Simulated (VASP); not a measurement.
Input of a VASP 6.6.1 run:

Contents of INCAR:

```
PREC = Accurate
ENCUT = 440
EDIFF = 1E-8
ISMEAR = 0
SIGMA = 0.01
LREAL = False
LASPH = True
NELM = 120
ALGO = Normal
ISIF = 2
LWAVE = False
LCHARG = False
METAGGA = R2SCAN
LMIXTAU = True
LCALCEPS = True
GGA_COMPAT = False
```

File KPOINTS:

```
Automatic mesh
0
Gamma
  6 6 6
```

POSCAR

```
TlBr
1.0
    3.9451847160      0.0000000000      0.0000000000
    0.0000000000      3.9451847160      0.0000000000
    0.0000000000      0.0000000000      3.9451847160
Tl Br
1 1
Direct
    0.0000000000      0.0000000000      0.0000000000
    0.5000000000      0.5000000000      0.5000000000
```

Potentials or basis: VASP PAW PBE potentials, release 64 (Tl_d, Br).

Launch:

```console
$ cat potpaw_PBE.64/Tl_d/POTCAR potpaw_PBE.64/Br/POTCAR > POTCAR
$ mpirun -np 1 vasp_std > vasp.out
```

(1) What does it give for the electronic dielectric tensor (diagonal)?

(2) What does it give for the Born charges (mean of the diagonal)?

(3) What does it give for the band gap on the k mesh?

## Answers

(1) 5.64.

(2) Tl +2.08; Br -2.08 e.

(3) 2.23 eV.

Caveat: spin-orbit coupling is left out, which moves the levels of the heavy elements.

The VASP run behind this (2 atoms in its input) took 21 min on one MPI rank of virtual AMD Turin. The host was shared with other jobs, which can slow a run.

Checking the settings:

The output of the VASP run above holds a warning:

```
One or more components of EFIELD_PEAD are too large for comfort. In
all probability, you are too near to the onset of Zener tunneling.
Possible SOLUTIONS:
) Choose a smaller electric field.
) Use a less dense grid of k-points.
```

The finite field is too strong for this gap and k mesh. Near the onset of Zener tunnelling the polarised state is no longer stable, and the response needn't be linear. A weaker field also needs a tight EDIFF, as the signal shrinks with it.

The run was repeated with this line in the INCAR, and nothing else changed:

```
EFIELD_PEAD = 0.002 0.002 0.002
```

The warning no longer appears.

|  | first run | second run |
| --- | --- | --- |
| electronic dielectric constant, mean of the diagonal | 5.64 | 5.69 |
| largest Born charge in size, mean of the diagonal (e) | 2.08 | 2.19 |

With the change the largest Born charge rises by 0.11 e. The weaker field's signal is nearer the noise of the electronic convergence, so the difference is a guide to the uncertainty rather than a correction.

Both runs used VASP 6.6.1, the later one in a build with local bug fixes that don't change this comparison. The second took 7.2 min on one core of an Intel Xeon 6975P-C, on a shared host.
